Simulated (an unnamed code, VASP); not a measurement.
# Ti2NO2 in two plane-wave programs

Wanted: the spread between two codes on one cell, functional and k mesh. The cell is taken from a series of runs on this material, whose earlier steps may have relaxed, scaled, displaced or heated it; both programs get it as it stands.

Program: the unnamed code. Level of theory: plane waves, with VASP 6.6.1 beside it; PBEsol. Results are calculated unless marked as measured.

### 1. Starting point

The cell holds 5 atoms: 1 N, 2 Ti and 2 O. Its edges and angles: a = 2.964 Å, b = 2.964 Å, c = 32.600 Å, α = 90.0°, β = 90.0°, γ = 120.0°. Vacuum lies along c.

Structure file:

```xyz
5
Lattice="2.9639 0.0000 0.0000 -1.4819 2.5668 0.0000 0.0000 0.0000 32.6000" Properties=species:S:1:pos:R:3
N     0.0000    0.0000   10.0000
Ti    0.0000    1.7112   11.2525
Ti    1.4819    0.8556    8.7475
O     1.4819    0.8556   12.1963
O     0.0000    1.7112    7.8037
```

### 2. VASP: zone-centre phonons, PBEsol

Second derivatives magnify differences that forces hide, and they need a tight electronic threshold.

Lines of VASP's logs that name or quote its potential files are left out.

INCAR

```
SYSTEM = Ti2NO2
PREC = Accurate
ENCUT = 600
EDIFF = 1E-08
NELM = 120
ISMEAR = 1
SIGMA = 0.2
LREAL = .FALSE.
ALGO = Normal
GGA = PS
NBANDS = 26
LASPH = .TRUE.
LORBIT = 11
LWAVE = .FALSE.
LCHARG = .FALSE.
ISIF = 2
LDIPOL = .TRUE.
IDIPOL = 3
DIPOL = 0.5 0.5 0.307
LVHAR = .TRUE.
IBRION = 8
GGA_COMPAT = .FALSE.
NELMDL = -8
KPAR = 2
```

POSCAR

```
Ti2NO2
1.0
    2.9638609372      0.0000000000      0.0000000000
   -1.4819304686      2.5667788649      0.0000000000
    0.0000000000      0.0000000000     32.6000000000
N Ti O
1 2 2
Direct
    0.0000000000      0.0000000000      0.3067484663
    0.3333333333      0.6666666667      0.3451693486
    0.6666666667      0.3333333333      0.2683275839
    0.6666666667      0.3333333333      0.3741201157
    0.3333333333      0.6666666667      0.2393768169
```

KPOINTS

```
Automatic mesh
0
Gamma
18 18 1
0 0 0
```

PAW data sets: N, Ti_sv and O (PBE family, release 64).

On the command line:

```bash
mpirun -np 2 vasp_std
```

Numbers of over 12 decimals in the logs are rounded to 6 here.

Output:

```text
[banner, memory and clock lines left out]
running    2 mpi-ranks, on    1 nodes
 distrk:  each k-point on    1 cores,    2 groups
 distr:  one band on    1 cores,    1 groups

 POSCAR found type information on POSCAR N TiO
 POSCAR found :  3 types and       5 ions
|                                                                             |
|               ----> ADVICE to this user running VASP <----                  |
|                                                                             |
|     You enforced a specific xc type in the INCAR file but a different       |
|     [... a line on the potential file left out ...]
|     I HOPE YOU KNOW WHAT YOU ARE DOING!                                     |
|                                                                             |

 LDA part: xc-table for (Slater+PW92), standard interpolation
 POSCAR, INCAR and KPOINTS ok, starting setup
 FFT: planning ... GRIDC
 FFT: planning ... GRID_SOFT
 FFT: planning ... GRID
 WAVECAR not read
 entering main loop
       N       E                     dE             d eps       ncg     rms          rms(c)
DAV:   1     0.514922412862E+03    0.51492E+03   -0.21766E+04  2276   0.151E+03
DAV:   2     0.272433598306E+02   -0.48768E+03   -0.47871E+03  2418   0.424E+02
DAV:   3    -0.535557179636E+02   -0.80799E+02   -0.79796E+02  2818   0.172E+02
DAV:   4    -0.602008887635E+02   -0.66452E+01   -0.66341E+01  3156   0.467E+01
DAV:   5    -0.606449818095E+02   -0.44409E+00   -0.44405E+00  2824   0.894E+00
DAV:   6    -0.606586120326E+02   -0.13630E-01   -0.13630E-01  3004   0.192E+00
DAV:   7    -0.606592735658E+02   -0.66153E-03   -0.66153E-03  2840   0.293E-01
DAV:   8    -0.606592817720E+02   -0.82062E-05   -0.82060E-05  3010   0.442E-02    0.289E+01
DAV:   9    -0.492382023366E+02    0.11421E+02   -0.98674E+01  2482   0.887E+01    0.119E+01
DAV:  10    -0.486137411058E+02    0.62446E+00   -0.22275E+01  2548   0.358E+01    0.829E+00
DAV:  11    -0.483794154550E+02    0.23433E+00   -0.54981E+00  2580   0.203E+01    0.325E+00
DAV:  12    -0.482472300998E+02    0.13219E+00   -0.10372E+00  2724   0.812E+00    0.976E-01
DAV:  13    -0.482531411268E+02   -0.59110E-02   -0.13445E-01  2578   0.321E+00    0.712E-01
DAV:  14    -0.482476597999E+02    0.54813E-02   -0.24398E-02  2572   0.119E+00    0.220E-01
[...]
DAV:  26    -0.482482012819E+02   -0.18410E-05   -0.59392E-08  1908   0.173E-03    0.239E-04
DAV:  27    -0.482482024352E+02   -0.11533E-05   -0.25708E-08  1588   0.828E-04    0.969E-05
DAV:  28    -0.482482028665E+02   -0.43126E-06   -0.24755E-09  1166   0.410E-04    0.970E-05
DAV:  29    -0.482482031531E+02   -0.28660E-06   -0.13970E-09  1002   0.309E-04    0.844E-05
DAV:  30    -0.482482032176E+02   -0.64565E-07   -0.39939E-10   962   0.243E-04    0.464E-05
DAV:  31    -0.482482032562E+02   -0.38506E-07   -0.15143E-10   986   0.135E-04    0.343E-05
DAV:  32    -0.482482032682E+02   -0.12020E-07    0.57261E-11   962   0.110E-04    0.214E-05
DAV:  33    -0.482482032730E+02   -0.48158E-08    0.19150E-10   962   0.605E-05
   1 F= -.48248203E+02 E0= -.48245345E+02  d E =-.857455E-02
 Linear response reoptimize wavefunctions to high precision
DAV:   1    -0.482482032751E+02   -0.20964E-08    0.23376E-10   972   0.312E-05
DAV:   2    -0.482482032750E+02    0.10914E-09    0.23459E-10   962   0.161E-05
DAV:   3    -0.482482032750E+02   -0.43656E-10    0.24695E-10   962   0.916E-06
 Linear response DOF=           6
 Linear response progress:
  Degree of freedom:   1/  6
       N       E                     dE             d eps       ncg     rms          rms(c)
RMM:   1    -0.233911384539E+00   -0.23391E+00    0.52639E-02 10589   0.231E+00
RMM:   2    -0.225855999402E+00    0.80554E-02   -0.18266E-02  9348   0.672E-01    0.162E-01
RMM:   3    -0.227673576248E+00   -0.18176E-02   -0.48268E-03 10450   0.275E-01    0.842E-02
[...]
RMM:   6    -0.673929613529E+00   -0.52924E-03   -0.64915E-04 21791   0.998E-02    0.154E-02
RMM:   7    -0.674337537813E+00   -0.40792E-03   -0.23703E-04 19711   0.607E-02    0.145E-02
RMM:   8    -0.674815867306E+00   -0.47833E-03   -0.12061E-04 19384   0.411E-02    0.680E-03
RMM:   9    -0.674607541636E+00    0.20833E-03   -0.86158E-05 22357   0.225E-02    0.705E-04
RMM:  10    -0.674579971503E+00    0.27570E-04   -0.69666E-05 22571   0.136E-02    0.936E-04
RMM:  11    -0.674587290571E+00   -0.73191E-05   -0.54448E-05 22477   0.798E-03    0.815E-04
RMM:  12    -0.674604510868E+00   -0.17220E-04   -0.40116E-05 22117   0.514E-03    0.381E-04
RMM:  13    -0.674613755452E+00   -0.92446E-05   -0.35902E-05 22510   0.348E-03    0.162E-04
RMM:  14    -0.674617312009E+00   -0.35566E-05   -0.26079E-05 22422   0.237E-03    0.889E-05
RMM:  15    -0.674619105564E+00   -0.17936E-05   -0.24730E-05 22461   0.170E-03    0.326E-05
RMM:  16    -0.674618494821E+00    0.61074E-06   -0.18192E-05 22710   0.125E-03    0.478E-05
RMM:  17    -0.674619496129E+00   -0.10013E-05   -0.15228E-05 21587   0.979E-04    0.231E-05
RMM:  18    -0.674620250129E+00   -0.75400E-06   -0.12992E-05 22101   0.778E-04    0.951E-06
RMM:  19    -0.674620106207E+00    0.14392E-06   -0.11127E-05 22782   0.634E-04    0.149E-05
RMM:  20    -0.674620015936E+00    0.90272E-07   -0.84692E-06 21194   0.536E-04    0.440E-05
[...]
RMM:   1    -0.993375267985E+00   -0.99338E+00    0.87826E+00  1931   0.115E+02
RMM:   2    -0.938229063380E+00    0.55146E-01   -0.31773E-01  3228   0.529E+00    0.116E+00
RMM:   3    -0.113244290720E+01   -0.19421E+00   -0.39893E-01  3812   0.476E+00    0.343E+00
RMM:   4    -0.884195831915E+00    0.24825E+00   -0.17762E-01  3536   0.299E+00    0.547E-01
RMM:   5    -0.880204516369E+00    0.39913E-02   -0.59102E-02  4382   0.117E+00    0.196E-01
RMM:   6    -0.880456542630E+00   -0.25203E-03   -0.14026E-02  4350   0.506E-01    0.777E-02
RMM:   7    -0.881292966005E+00   -0.83642E-03   -0.34357E-03  4546   0.246E-01    0.419E-02
RMM:   8    -0.881955925506E+00   -0.66296E-03   -0.10389E-03  4607   0.122E-01    0.164E-02
RMM:   9    -0.882185150870E+00   -0.22923E-03   -0.24245E-05  4682   0.629E-02    0.746E-03
RMM:  10    -0.882417637924E+00   -0.23249E-03   -0.63100E-05  4821   0.354E-02    0.539E-03
RMM:  11    -0.882858144547E+00   -0.44051E-03   -0.14733E-05  4399   0.274E-02    0.443E-03
RMM:  12    -0.882895887498E+00   -0.37743E-04    0.11897E-06  4708   0.144E-02    0.234E-03
RMM:  13    -0.883003329187E+00   -0.10744E-03    0.17377E-05  4523   0.107E-02    0.113E-03
RMM:  14    -0.883056895262E+00   -0.53566E-04   -0.84551E-06  4685   0.696E-03    0.720E-04
[...]
RMM:  25    -0.883130650709E+00    0.14697E-06    0.27464E-07  4991   0.887E-05    0.285E-06
RMM:  26    -0.883130620434E+00    0.30275E-07    0.11113E-07  4834   0.583E-05    0.292E-06
RMM:  27    -0.883130581773E+00    0.38661E-07    0.23676E-08  4450   0.460E-05    0.128E-06
RMM:  28    -0.883130595183E+00   -0.13411E-07    0.95818E-08  4989   0.320E-05    0.116E-06
RMM:  29    -0.883130613983E+00   -0.18800E-07    0.81747E-09  4462   0.246E-05    0.877E-07
RMM:  30    -0.883130635333E+00   -0.21350E-07   -0.30717E-10  4363   0.205E-05    0.424E-07
RMM:  31    -0.883130645624E+00   -0.10291E-07    0.17362E-08  4737   0.150E-05    0.347E-07
RMM:  32    -0.883130646197E+00   -0.57282E-09    0.21854E-08  4372   0.114E-05    0.481E-07
 first order change of Fermi-energy   0.48024E+01
 force on displaced ion       2 direction 3 :  -0.000  -0.000 -58.737
 Linear response progress:
  Degree of freedom:   5/  6
       N       E                     dE             d eps       ncg     rms          rms(c)
RMM:   1    -0.372453426582E+00   -0.37245E+00    0.12703E-01 19259   0.349E+00
RMM:   2    -0.353007989814E+00    0.19445E-01   -0.25803E-02 16049   0.938E-01    0.206E-01
RMM:   3    -0.355605139181E+00   -0.25971E-02   -0.59661E-03 19291   0.343E-01    0.112E-01
RMM:   4    -0.357387402761E+00   -0.17823E-02   -0.18409E-03 20070   0.186E-01    0.352E-02
RMM:   5    -0.357869302015E+00   -0.48190E-03   -0.45607E-04 21413   0.846E-02    0.901E-03
RMM:   6    -0.357827885814E+00    0.41416E-04   -0.96228E-05 21235   0.394E-02    0.890E-03
RMM:   7    -0.357812060249E+00    0.15826E-04   -0.24052E-05 21163   0.220E-02    0.366E-03
RMM:   8    -0.357807541853E+00    0.45184E-05   -0.89336E-06 21680   0.127E-02    0.148E-03
RMM:   9    -0.357812683098E+00   -0.51412E-05   -0.54112E-06 21804   0.754E-03    0.631E-04
RMM:  10    -0.357813718795E+00   -0.10357E-05   -0.11685E-06 22371   0.441E-03    0.287E-04
RMM:  11    -0.357813948781E+00   -0.22999E-06   -0.26382E-06 22425   0.258E-03    0.134E-04
RMM:  12    -0.357813258967E+00    0.68981E-06   -0.38248E-07 22280   0.154E-03    0.383E-05
RMM:  13    -0.357813105013E+00    0.15395E-06   -0.80482E-07 22604   0.941E-04    0.704E-05
RMM:  14    -0.357813121637E+00   -0.16624E-07    0.21212E-08 22216   0.571E-04    0.253E-05
RMM:  15    -0.357813160515E+00   -0.38878E-07   -0.22874E-07 22541   0.353E-04    0.168E-05
RMM:  16    -0.357813133106E+00    0.27410E-07   -0.45419E-08 22068   0.216E-04    0.187E-05
RMM:  17    -0.357813111062E+00    0.22044E-07   -0.71382E-08 22278   0.134E-04    0.866E-06
RMM:  18    -0.357813095898E+00    0.15164E-07   -0.33079E-08 22298   0.827E-05    0.232E-06
RMM:  19    -0.357813103646E+00   -0.77473E-08   -0.34715E-08 22244   0.512E-05    0.425E-06
 first order change of Fermi-energy  -0.31554E-04
 force on displaced ion       4 direction 1 :  -5.198   0.003   0.000
 Linear response progress:
  Degree of freedom:   6/  6
       N       E                     dE             d eps       ncg     rms          rms(c)
RMM:   1    -0.570067030490E+00   -0.57007E+00   -0.49354E-01  5338   0.616E+00
RMM:   2    -0.409821052707E+00    0.16025E+00   -0.20421E-01  3233   0.280E+00    0.592E-01
RMM:   3    -0.436834683597E+00   -0.27014E-01   -0.59389E-02  3756   0.232E+00    0.154E+00
RMM:   4    -0.391629408444E+00    0.45205E-01   -0.30104E-02  3111   0.136E+00    0.259E-01
RMM:   5    -0.391783718228E+00   -0.15431E-03   -0.85540E-03  3628   0.445E-01    0.986E-02
RMM:   6    -0.392392784907E+00   -0.60907E-03   -0.30286E-03  4041   0.209E-01    0.694E-02
RMM:   7    -0.392359435833E+00    0.33349E-04   -0.88371E-04  3570   0.119E-01    0.173E-02
RMM:   8    -0.392329517682E+00    0.29918E-04   -0.52805E-04  4513   0.589E-02    0.112E-02
RMM:   9    -0.392311797677E+00    0.17720E-04   -0.24375E-04  4528   0.325E-02    0.413E-03
RMM:  10    -0.392309658192E+00    0.21395E-05   -0.97937E-05  4510   0.172E-02    0.170E-03
RMM:  11    -0.392317855408E+00   -0.81972E-05   -0.10963E-04  4746   0.865E-03    0.202E-03
RMM:  12    -0.392318795583E+00   -0.94018E-06   -0.27882E-05  4340   0.851E-03    0.253E-03
RMM:  13    -0.392323797838E+00   -0.50023E-05   -0.36942E-05  4628   0.389E-03    0.147E-03
RMM:  14    -0.392321342438E+00    0.24554E-05   -0.96819E-06  4420   0.286E-03    0.507E-04
[...]
RMM:  20    -0.392319800763E+00    0.79011E-06   -0.53509E-07  4290   0.254E-04    0.128E-05
RMM:  21    -0.392319505539E+00    0.29522E-06   -0.74927E-07  4715   0.144E-04    0.612E-06
RMM:  22    -0.392319303888E+00    0.20165E-06   -0.37641E-07  4787   0.788E-05    0.653E-06
RMM:  23    -0.392319128881E+00    0.17501E-06   -0.27266E-07  4382   0.525E-05    0.216E-06
RMM:  24    -0.392319014766E+00    0.11411E-06    0.99248E-09  4401   0.389E-05    0.173E-06
RMM:  25    -0.392318992593E+00    0.22174E-07   -0.12957E-07  4861   0.237E-05    0.949E-07
RMM:  26    -0.392318980837E+00    0.11756E-07   -0.82882E-09  4736   0.131E-05    0.131E-06
RMM:  27    -0.392318981023E+00   -0.18610E-09   -0.53854E-08  4778   0.801E-06    0.701E-07
 first order change of Fermi-energy  -0.30320E+01
 force on displaced ion       4 direction 3 :  -0.000   0.000  -9.004
 Linear response finished
```

### Rerun: the dipole correction in a response run

The input of VASP's phonon run in step 2 combines linear response (IBRION = 8) with the dipole correction (LDIPOL). VASP doesn't warn of that, but in this version the combination can spoil the modes that move atoms along the normal. The modes show it: a free slab can be moved in any direction at no cost, so three of them must be zero, yet only two lie within 10 cm⁻¹ of zero.

The rerun leaves the dipole correction out. Changes to INCAR:

```diff
-LDIPOL = .TRUE.
-IDIPOL = 3
-DIPOL = 0.5 0.5 0.307
-LVHAR = .TRUE.
-KPAR = 2
+KPAR = 16
```

KPAR shares the k points among the ranks. The runs side by side:

| run | LDIPOL |
| --- | --- |
| first run | on |
| rerun | off |
| finite displacements | on |

The modes in cm⁻¹, with imaginary ones negative and each column sorted, so that a row need not be the same vibration throughout:

| no. | first run | rerun | finite displacements |
| --- | --- | --- | --- |
| 1 | -572.2 | -102.2 | -100.3 |
| 2 | -101.8 | -102.2 | -100.3 |
| 3 | -101.8 | -0.2 | -0.2 |
| 4 | -0.3 | -0.1 | -0.2 |
| 5 | -0.3 | -0.1 | -0.1 |
| 6 | 246.9 | 246.9 | 246.4 |
| 7 | 246.9 | 246.9 | 246.4 |
| 8 | 300.1 | 295.5 | 295.5 |
| 9 | 356.4 | 356.3 | 355.7 |
| 10 | 356.4 | 356.3 | 355.7 |
| 11 | 503.0 | 503.0 | 502.7 |
| 12 | 503.0 | 503.0 | 502.7 |
| 13 | 602.4 | 602.3 | 595.7 |
| 14 | 606.6 | 606.5 | 606.0 |
| 15 | 788.3 | 669.8 | 666.3 |

Finite displacements (IBRION = 6) are an independent check, and do work with the dipole correction. Row by row, the rerun and that check differ by at most 6.7 cm⁻¹. The first run was on 2 MPI ranks of Intel Xeon 6975P-C (Granite Rapids), shared host. The new runs used another build of VASP 6.6.1, on 16 MPI ranks of AMD EPYC (Zen 4) in a virtual machine, shared host.

Row by row, the first run and the rerun differ most at no. 1 (-572.2 against -102.2 cm⁻¹), no. 3 (-101.8 against -0.2 cm⁻¹) and no. 15 (788.3 against 669.8 cm⁻¹). These values supersede the first ones. Other numbers and conclusions above still rest on the first settings, and may be off too.

(Part 1 of 2 ends here.)

[Lines on the potential files, build, host, timing and source positions are cut from VASP's logs without a mark.]

[Logs are printed without paths, hosts, clocks, repeated set-up lines and the standing remarks that a program may print on its own settings, such as how far it seeks lower states.]

[Hosts, paths, dates, database ids (printed as entryN), source tags and the programs' standing remarks are cut or masked in the printed files.]

[VASP runs that did not converge can be left out without a line of their own.]
